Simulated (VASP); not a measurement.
# MgMnB4 under several levels and settings, part 5 of 5

Several runs on MgMnB4, each with its own level, job or cell. The cell is invented: it takes the structure of COD entry 1000026, MgB2 (space group 191 there), with some of its atoms replaced by other elements, volume scaled by an estimate. It may not be a known or stable phase. Left out of this account: 1 further run (EFG: it ended without a result to show).

VASP 6.6.1, plane waves and PAW; the level of theory is named at each step.

So far, pressure (GPa): step 2 (relaxation of the start cell, PBE) -0.00493; step 3 (second relaxation, PBE) -0.0226; step 5 (self-consistent run (PBE + D3 + U, through ASE), PBE with D3, DFT+U) 3.34; step 6 (total energy, forces and stress (r2SCAN + D4 + U, through ASE), changed input, r2SCAN with D4, DFT+U) 11.8; step 7 (starting orbitals for the hybrid, PBE) -0.133.

### 8. Relaxation driven by ASE (PBE + D4 + U, atoms displaced)

This step: PBE with D4, DFT+U (Mn d 7 eV), spin-polarised from a ferromagnetic start (one magnetic atom a cell); plane waves and PAW (Mn_pv, Mg_pv, B); invented cell (VASP 6.6.1).

Here ASE drives the relaxation and calls VASP for forces and stress at each step.

The input, run.py:

```python
import numpy as np
from ase.calculators.vasp import Vasp
from ase.io import read
from ase.optimize import BFGS
from ase.filters import FrechetCellFilter

atoms = read('MgMnB4.cif')

calc = Vasp(
    xc='pbe',
    pp='PBE',
    prec='Accurate',
    encut=530,
    ediff=1e-06,
    nelm=100,
    ismear=-1,
    sigma=0.02,
    lreal=False,
    algo='Normal',
    ivdw=13,
    nbands=25,
    ispin=2,
    ldau=True,
    ldautype=2,
    ldaul=[2, -1, -1],
    ldauu=[7.0, 0.0, 0.0],
    ldauj=[0.0, 0.0, 0.0],
    ldauprint=1,
    lasph=True,
    lmaxmix=4,
    lorbit=11,
    lwave=False,
    lcharg=False,
    kpar=2,
    isif=2,
    pp_version='64',
    setups={'Mn': '_pv', 'Mg': '_pv', 'B': ''},
    kpts=(9, 9, 4),
    gamma=True,
    txt='vasp.out',
    magmom=[4.0, 0.0, 0.0, 0.0, 0.0, 0.0],
)
atoms.calc = calc

BFGS(FrechetCellFilter(atoms)).run(fmax=0.02, steps=30)
print("cell (A, degrees):", np.round(atoms.cell.cellpar(), 4))
print("volume (A^3):", round(atoms.get_volume(), 4))
print("energy (eV):", round(atoms.get_potential_energy(), 6))
print("Fermi level (eV):", round(calc.get_fermi_level(), 4))
print("forces (eV/A):")
print(np.round(atoms.get_forces(), 4))
print("stress (GPa, Voigt, tension positive):", np.round(atoms.get_stress() * 160.21766, 3))
print("magnetic moment (muB):", round(atoms.get_magnetic_moment(), 3))
```

The input, MgMnB4.cif:

```cif
data_MgMnB4
_cell_length_a 3.00688470
_cell_length_b 3.00688391
_cell_length_c 6.61158214
_cell_angle_alpha 90.00000000
_cell_angle_beta 90.00000000
_cell_angle_gamma 119.99999759
_space_group_name_H-M_alt 'P1'
_space_group_name_Hall 'P 1'
_space_group_IT_number 1
loop_
_space_group_symop_operation_xyz
'x,y,z'
loop_
_atom_site_label
_atom_site_type_symbol
_atom_site_symmetry_multiplicity
_atom_site_Wyckoff_symbol
_atom_site_fract_x
_atom_site_fract_y
_atom_site_fract_z
_atom_site_occupancy
Mn1 Mn 1 a -0.0347010000 -0.0463250000 0.4972780000 1
Mg1 Mg 1 a 0.0008860000 0.0109370000 0.0058450000 1
B1 B 1 a 0.3231980000 0.6051510000 0.7296860000 1
B2 B 1 a 0.3057750000 0.6236690000 0.2986010000 1
B3 B 1 a 0.6548680000 0.3789980000 0.7024780000 1
B4 B 1 a 0.6666110000 0.3355040000 0.2484670000 1
```

PAW data sets: Mn_pv, Mg_pv and B (PBE family, release 64).

On the command line:

```console
export ASE_VASP_COMMAND="mpirun -np 2 vasp_std"
python run.py
```

The job ended after 11 min (2 MPI ranks of Intel Xeon Platinum 8488C (Sapphire Rapids), shared host).

ASE turned this into the INCAR:

```
ENCUT = 530.000000
SIGMA = 0.020000
EDIFF = 1.00e-06
ALGO = Normal
GGA = PE
PREC = Accurate
ISIF = 2
ISMEAR = -1
ISPIN = 2
KPAR = 2
LDAUPRINT = 1
LDAUTYPE = 2
LMAXMIX = 4
LORBIT = 11
NBANDS = 25
NELM = 100
IVDW = 13
LDAUL = 2 -1 -1
MAGMOM = 1*4.0000 5*0.0000
LDAUU = 7.0 0.0 0.0
LDAUJ = 0.0 0.0 0.0
LASPH = .TRUE.
LCHARG = .FALSE.
LDAU = .TRUE.
LWAVE = .FALSE.
LREAL = .FALSE.
```

ASE turned this into the KPOINTS:

```
KPOINTS created by Atomic Simulation Environment
0
Gamma
9 9 4
0 0 0
```

vasp.out (the last of its runs):

```text

```

The run was cut off at its time limit.

More ranks or a longer limit would be the way on.

### 9. Equation of state by an ASE loop (PBEsol + D3(BJ) + U)

This step: PBEsol with D3(BJ), DFT+U (Mn d 7 eV), spin-polarised from a ferromagnetic start (one magnetic atom a cell); plane waves and PAW (Mn, Mg, B); invented cell (VASP 6.6.1).

An ASE loop scales the volume and fits the energies, which gives the bulk modulus from energies alone. PBEsol restores the gradient expansion of exchange and is tuned for the cells of solids. D3 with Becke-Johnson damping keeps a finite attraction at short range.

The input, run.py:

```python
import numpy as np
from ase.calculators.vasp import Vasp
from ase.io import read
from ase.eos import EquationOfState
from ase.units import GPa

atoms = read('MgMnB4.cif')

calc = Vasp(
    xc='pbesol',
    pp='PBE',
    prec='Accurate',
    encut=420,
    ediff=1e-06,
    nelm=100,
    ismear=0,
    sigma=0.05,
    lreal=False,
    algo='Normal',
    ivdw=12,
    nbands=19,
    ispin=2,
    ldau=True,
    ldautype=2,
    ldaul=[2, -1, -1],
    ldauu=[7.0, 0.0, 0.0],
    ldauj=[0.0, 0.0, 0.0],
    ldauprint=1,
    lasph=True,
    lmaxmix=4,
    lorbit=11,
    lwave=False,
    lcharg=False,
    kpar=2,
    isif=2,
    pp_version='64',
    setups={'Mn': '', 'Mg': '', 'B': ''},
    kpts=(9, 9, 4),
    gamma=True,
    txt='vasp.out',
    magmom=[4.0, 0.0, 0.0, 0.0, 0.0, 0.0],
)
atoms.calc = calc

cell, volumes, energies = atoms.get_cell(), [], []
for x in [0.94, 0.96, 0.98, 1.0, 1.02, 1.04, 1.06]:
    atoms.set_cell(cell * x ** (1 / 3), scale_atoms=True)
    volumes.append(atoms.get_volume())
    energies.append(atoms.get_potential_energy())
    print(f"{x:.2f}  V = {volumes[-1]:.4f} A^3  E = {energies[-1]:.6f} eV")
v0, e0, b0 = EquationOfState(volumes, energies, eos="birchmurnaghan").fit()
print(f"V0 = {v0:.4f} A^3  E0 = {e0:.6f} eV  B0 = {b0 / GPa:.2f} GPa")
```

The input, MgMnB4.cif:

```cif
data_MgMnB4
_cell_length_a 3.00688470
_cell_length_b 3.00688391
_cell_length_c 6.61158214
_cell_angle_alpha 90.00000000
_cell_angle_beta 90.00000000
_cell_angle_gamma 119.99999759
_space_group_name_H-M_alt 'P1'
_space_group_name_Hall 'P 1'
_space_group_IT_number 1
loop_
_space_group_symop_operation_xyz
'x,y,z'
loop_
_atom_site_label
_atom_site_type_symbol
_atom_site_symmetry_multiplicity
_atom_site_Wyckoff_symbol
_atom_site_fract_x
_atom_site_fract_y
_atom_site_fract_z
_atom_site_occupancy
Mn1 Mn 1 a 0.0000000000 0.0000000000 0.5000000000 1
Mg1 Mg 1 a 0.0000000000 0.0000000000 0.0000000000 1
B1 B 1 a 0.3333333300 0.6666666700 0.7266369336 1
B2 B 1 a 0.3333333300 0.6666666700 0.2733630664 1
B3 B 1 a 0.6666666700 0.3333333300 0.7266369336 1
B4 B 1 a 0.6666666700 0.3333333300 0.2733630664 1
```

The projector-augmented-wave data sets are Mn, Mg and B (PBE family, release 64).

Output:

```text
<dir> UserWarning: The minimum volume of your fit is not in your volumes.  You may not have a minimum in your dataset!
  warnings.warn(
0.94  V = 48.6628 A^3  E = -37.392229 eV
0.96  V = 49.6982 A^3  E = -37.536195 eV
0.98  V = 50.7336 A^3  E = -37.648358 eV
1.00  V = 51.7690 A^3  E = -37.731156 eV
1.02  V = 52.8043 A^3  E = -37.787251 eV
1.04  V = 53.8397 A^3  E = -37.819151 eV
1.06  V = 54.8751 A^3  E = -37.829697 eV
V0 = 54.8761 A^3  E0 = -37.829611 eV  B0 = 162.75 GPa
```

Elapsed: 2.4 min, on 2 MPI ranks; peak memory 0.4 GiB.

The INCAR that ASE wrote:

```
ENCUT = 420.000000
SIGMA = 0.050000
EDIFF = 1.00e-06
ALGO = Normal
GGA = PS
PREC = Accurate
ISIF = 2
ISMEAR = 0
ISPIN = 2
KPAR = 2
LDAUPRINT = 1
LDAUTYPE = 2
LMAXMIX = 4
LORBIT = 11
NBANDS = 19
NELM = 100
IVDW = 12
LDAUL = 2 -1 -1
MAGMOM = 1*4.0000 5*0.0000
LDAUU = 7.0 0.0 0.0
LDAUJ = 0.0 0.0 0.0
LASPH = .TRUE.
LCHARG = .FALSE.
LDAU = .TRUE.
LWAVE = .FALSE.
LREAL = .FALSE.
```

The KPOINTS that ASE wrote:

```
KPOINTS created by Atomic Simulation Environment
0
Gamma
9 9 4
0 0 0
```

vasp.out (the last of its runs):

```text
[banner, memory and clock lines left out]
running    2 mpi-ranks, on    1 nodes
 distrk:  each k-point on    1 cores,    2 groups
 distr:  one band on    1 cores,    1 groups

 POSCAR found type information on POSCAR MnMgB
 POSCAR found :  3 types and       6 ions
 [... a notice as in an earlier step ...]

 LDA part: xc-table for (Slater+PW92), standard interpolation
 POSCAR, INCAR and KPOINTS ok, starting setup
 FFT: planning ... GRIDC
 FFT: planning ... GRID_SOFT
 FFT: planning ... GRID
 WAVECAR not read
 WARNING: random wavefunctions but no delay for mixing, default for NELMDL
 entering main loop
       N       E                     dE             d eps       ncg     rms          rms(c)
DAV:   1     0.873178655247E+02    0.87318E+02   -0.76624E+03  2760   0.881E+02
DAV:   2    -0.334199068851E+02   -0.12074E+03   -0.11169E+03  2813   0.220E+02
DAV:   3    -0.420760423444E+02   -0.86561E+01   -0.83602E+01  3880   0.663E+01
DAV:   4    -0.423161025664E+02   -0.24006E+00   -0.23912E+00  3869   0.954E+00
DAV:   5    -0.423208936700E+02   -0.47911E-02   -0.47867E-02  3793   0.136E+00    0.190E+01
DAV:   6    -0.390495075499E+02    0.32714E+01   -0.58112E+01  3951   0.111E+02    0.305E+01
DAV:   7    -0.364523733674E+02    0.25971E+01   -0.10826E+01  3986   0.675E+01    0.108E+01
DAV:   8    -0.365406476725E+02   -0.88274E-01   -0.12659E+00  4037   0.128E+01    0.573E+00
DAV:   9    -0.364555862733E+02    0.85061E-01   -0.39431E-01  4209   0.592E+00    0.291E+00
DAV:  10    -0.364929329432E+02   -0.37347E-01   -0.59902E-02  4248   0.283E+00    0.112E+00
DAV:  11    -0.364927723657E+02    0.16058E-03   -0.85318E-03  4083   0.899E-01    0.361E-01
DAV:  12    -0.364927892884E+02   -0.16923E-04   -0.10928E-03  3845   0.360E-01    0.242E-01
DAV:  13    -0.364929310727E+02   -0.14178E-03   -0.36709E-04  4025   0.266E-01    0.314E-02
DAV:  14    -0.364929398722E+02   -0.87994E-05   -0.65580E-05  4295   0.105E-01    0.246E-02
DAV:  15    -0.364929407899E+02   -0.91770E-06   -0.44610E-06  3343   0.226E-02
   1 F= -.37831460E+02 E0= -.37829697E+02  d E =-.352563E-02  mag=     3.9311
```

Parts of OUTCAR (step 9):

```text
   k-points           NKPTS =     36   k-points in BZ     NKDIM =     36   number of bands    NBANDS=     19

   ENCUT  =  420.0 eV  30.87 Ry    5.56 a.u.   5.12  5.12 11.26*2*pi/ulx,y,z

   NELECT =      21.0000    total number of electrons

atom =   1  type =  1  l = 2

 onsite density matrix

spin component  1

  0.9272  0.0000 -0.0000 -0.0000  0.0000
  0.0000  0.9243 -0.0000  0.0000  0.0000
 -0.0000 -0.0000  0.9463 -0.0000 -0.0000
 -0.0000  0.0000 -0.0000  0.9243  0.0000
  0.0000  0.0000 -0.0000  0.0000  0.9272

spin component  2

  0.0891 -0.0000 -0.0000  0.0000  0.0000
 -0.0000  0.1192  0.0000  0.0000  0.0000
 -0.0000  0.0000  0.0285  0.0000 -0.0000
  0.0000  0.0000  0.0000  0.1192 -0.0000
  0.0000  0.0000 -0.0000 -0.0000  0.0891

 occupancies and eigenvectors

  o =  0.0285  v =  0.0000  0.0000  0.0000  0.0000  0.0000  0.0000 -0.0000  1.0000 -0.0000  0.0000      0.0000  0.0000  0.0000  0.0000  0.0000  0.0000  0.0000  0.0000  0.0000  0.0000
  o =  0.0891  v =  0.0000  0.0000  0.0000  0.0000  0.0000 -0.7623 -0.0000 -0.0000  0.0000  0.6472      0.0000  0.0000  0.0000  0.0000  0.0000  0.0000  0.0000  0.0000  0.0000  0.0000
  o =  0.0891  v =  0.0000  0.0000  0.0000  0.0000  0.0000 -0.6472 -0.0000  0.0000  0.0000 -0.7623      0.0000  0.0000  0.0000  0.0000  0.0000  0.0000  0.0000  0.0000  0.0000  0.0000
  o =  0.1192  v =  0.0000  0.0000  0.0000  0.0000  0.0000  0.0000 -0.9424  0.0000  0.3346 -0.0000      0.0000  0.0000  0.0000  0.0000  0.0000  0.0000  0.0000  0.0000  0.0000  0.0000
  o =  0.1192  v =  0.0000  0.0000  0.0000  0.0000  0.0000  0.0000  0.3346  0.0000  0.9424 -0.0000      0.0000  0.0000  0.0000  0.0000  0.0000  0.0000  0.0000  0.0000  0.0000  0.0000
  o =  0.9243  v = -0.0000  0.9424  0.0000 -0.3346  0.0000  0.0000  0.0000  0.0000  0.0000  0.0000      0.0000  0.0000  0.0000  0.0000  0.0000  0.0000  0.0000  0.0000  0.0000  0.0000
  o =  0.9243  v =  0.0000  0.3346  0.0000  0.9424  0.0000  0.0000  0.0000  0.0000  0.0000  0.0000      0.0000  0.0000  0.0000  0.0000  0.0000  0.0000  0.0000  0.0000  0.0000  0.0000
  o =  0.9272  v =  0.6307 -0.0000  0.0000  0.0000  0.7760  0.0000  0.0000  0.0000  0.0000  0.0000      0.0000  0.0000  0.0000  0.0000  0.0000  0.0000  0.0000  0.0000  0.0000  0.0000
  o =  0.9272  v =  0.7760  0.0000 -0.0000 -0.0000 -0.6307  0.0000  0.0000  0.0000  0.0000  0.0000      0.0000  0.0000  0.0000  0.0000  0.0000  0.0000  0.0000  0.0000  0.0000  0.0000
  o =  0.9463  v =  0.0000  0.0000 -1.0000  0.0000  0.0000  0.0000  0.0000  0.0000  0.0000  0.0000      0.0000  0.0000  0.0000  0.0000  0.0000  0.0000  0.0000  0.0000  0.0000  0.0000

 E-fermi :   6.1686

 spin component 1
 k-point     1 :       0.0000    0.0000    0.0000
  band No.  band energies     occupation
    ...
      5      -0.0703      1.00000
      6       0.3847      1.00000
      7       0.5439      1.00000
      8       0.5439      1.00000
      9       3.5142      1.00000
     10       6.5162      0.00000
     11       6.5162      0.00000
     12       6.8135      0.00000
     13       6.8136      0.00000
     14       8.8464      0.00000
    ...

 k-point     2 :       0.1111    0.0000    0.0000
  band No.  band energies     occupation
    ...
      7       0.4440      1.00000
      8       0.4476      1.00000
      9       3.8627      1.00000
     10       5.7885      1.00000
     11       5.9000      1.00000
     12       6.1991      0.19413
     13       6.2971      0.00014
     14       9.0071      0.00000
     15      11.9944      0.00000
     16      12.6169      0.00000
    ...

 Edisp (eV)   -1.33852

  Total      -0.38727    -0.38727     0.83263    -0.00000     0.00000    -0.00000
  in kB     -11.30717   -11.30717    24.31020    -0.00000     0.00000    -0.00000
  external pressure =        0.57 kB  Pullay stress =        0.00 kB

 POSITION                                       TOTAL-FORCE (eV/Angst)
 -----------------------------------------------------------------------------------
      0.00000      0.00000      3.37063        -0.000000     -0.000000      0.000000
      0.00000      0.00000      0.00000        -0.000000     -0.000000      0.000000
      0.00000      1.77007      4.89844        -0.000000      0.000000      0.930119
      0.00000      1.77007      1.84281         0.000000     -0.000000     -0.930119
      1.53293      0.88504      4.89844        -0.000000      0.000000      0.930119
      1.53293      0.88504      1.84281         0.000000     -0.000000     -0.930119
 -----------------------------------------------------------------------------------
    total drift:                               -0.000000      0.000000      0.000000

  FREE ENERGIE OF THE ION-ELECTRON SYSTEM (eV)
  ---------------------------------------------------
  free  energy   TOTEN  =       -37.8314602399 eV

  energy  without entropy=      -37.8279346056  energy(sigma->0) =      -37.82969742

 magnetization (x)
# of ion       s       p       d       tot
------------------------------------------
    1        0.026   0.023   4.192   4.241
    2        0.005  -0.009  -0.002  -0.006
    3       -0.000  -0.044   0.000  -0.044
    4       -0.000  -0.044   0.000  -0.044
    5       -0.000  -0.044   0.000  -0.044
    6       -0.000  -0.044   0.000  -0.044
--------------------------------------------------
tot          0.031  -0.160   4.190   4.060

[... 2 parts as in an earlier step ...]

[... 18 further parts left out ...]
```

The data set Mn keeps the semicore shell frozen, which is cheaper and a little less accurate.

### 10. What came out

| Item | Value |
| --- | --- |
| relaxed volume (PBE, 9×9×4 mesh, ferromagnetic start) | 8.628 Å³/atom |
| relaxed conventional cell a, b, c (PBE, 9×9×4 mesh, ferromagnetic start) | 3.007, 3.007, 6.612 Å; angles 90.0, 90.0, 120.0° |
| space group after relaxing, within 0.02 Å (held by the run) (PBE, 9×9×4 mesh, ferromagnetic start) | P6/mmm (No. 191) |
| pressure (PBE, 9×9×4 mesh, ferromagnetic start) | -0.0226 GPa |
| moment of the cell (PBE, 9×9×4 mesh, ferromagnetic start) | 2.43 μB |
| largest site moment (PBE, 9×9×4 mesh, ferromagnetic start) | 2.37 μB on Mn1 |
| pressure (PBE + D3 + U, 9×9×4 mesh, ferromagnetic start) | 3.34 GPa (xx, yy, zz: 3.64, 3.64, 2.73) |
| moment of the cell (PBE + D3 + U, 9×9×4 mesh, ferromagnetic start) | 3.32 μB |
| largest site moment (PBE + D3 + U, 9×9×4 mesh, ferromagnetic start) | 3.29 μB on Mn1 |

What this shows: Total energies from different functionals or data sets have different zeros and can't be compared. Not obtained: relaxation driven by ASE (PBE + D4 + U, atoms displaced), because the run hit its time limit. Relaxation of the start cell: The cell shrank by 2.1 % in volume. First to last step the energy falls by 0.382 eV; the largest move, 0.15 Å, is that of B3 and 3 other atoms alike. Relaxation of the start cell: Of the spin moment in the PAW sphere by atom, the largest in size is 2.37 μB, on Mn1. Self-consistent run (PBE + D3 + U, through ASE): Of the spin moment in the PAW sphere by atom, the largest in size is 3.29 μB, on Mn1. Total energy, forces and stress (r2SCAN + D4 + U, through ASE), changed input: Of the spin moment in the PAW sphere by atom, the largest in size is 3.87 μB, on Mn1. Starting orbitals for the hybrid: Of the spin moment in the PAW sphere by atom, the largest in size is 2.24 μB, on Mn1. Only the typed magnetic starts were tried, so the magnetic ground state may differ and with it the other results. In such a metal, moments, volume and the states at the Fermi level hinge on the chosen U. No search among competing phases was made. All values are for a static lattice at zero temperature.

### Correction: the volumes don't enclose the minimum

The output of the script in step 9 has a warning from the fit:

```text
UserWarning: The minimum volume of your fit is not in your volumes.  You may not have a minimum in your dataset!
```

The volumes run from 48.66 to 54.88 Å³, and the fitted minimum lies outside them, so V0 and B0 are extrapolated. The series was run again and carried on in the same steps to larger cells, 26 single points in all with the same INCAR and KPOINTS. As before, the given cell is only scaled. These are the seven round the lowest energy:

| volume (Å³) | energy (eV) |
| --- | --- |
| 51.7689 | -37.731151 |
| 52.8043 | -37.787249 |
| 53.8397 | -37.819151 |
| 54.8751 | -37.829697 |
| 55.9105 | -37.823016 |
| 56.9459 | -37.799928 |
| 57.9813 | -37.760355 |

A Birch-Murnaghan fit through them gives V0 = 54.97 Å³ and B0 = 150.9 GPa, where the first fit had 54.88 Å³ and 162.8 GPa. The inner five points alone give 54.96 Å³ and 146.6 GPa, which shows how firm the fit is. The first series took 2.4 min, and the extended one 15 min. The first run was on 2 MPI ranks of Intel Xeon Platinum 8488C (Sapphire Rapids), shared host. The new runs used another build of VASP 6.6.1, on 2 MPI ranks of AMD EPYC (Zen 3) in a virtual machine, shared host.

[Lines on the potential files, build, host, timing and source positions are cut from VASP's logs without a mark.]

[Logs are printed without paths, hosts, clocks, repeated set-up lines and the standing remarks that a program may print on its own settings, such as how far it seeks lower states.]

[Hosts, paths, dates, database ids (printed as entryN), source tags and the programs' standing remarks are cut or masked in the printed files.]

[In band tables of VASP the shares of atoms and orbitals are scaled to a sum of 1 inside the atoms' spheres.]
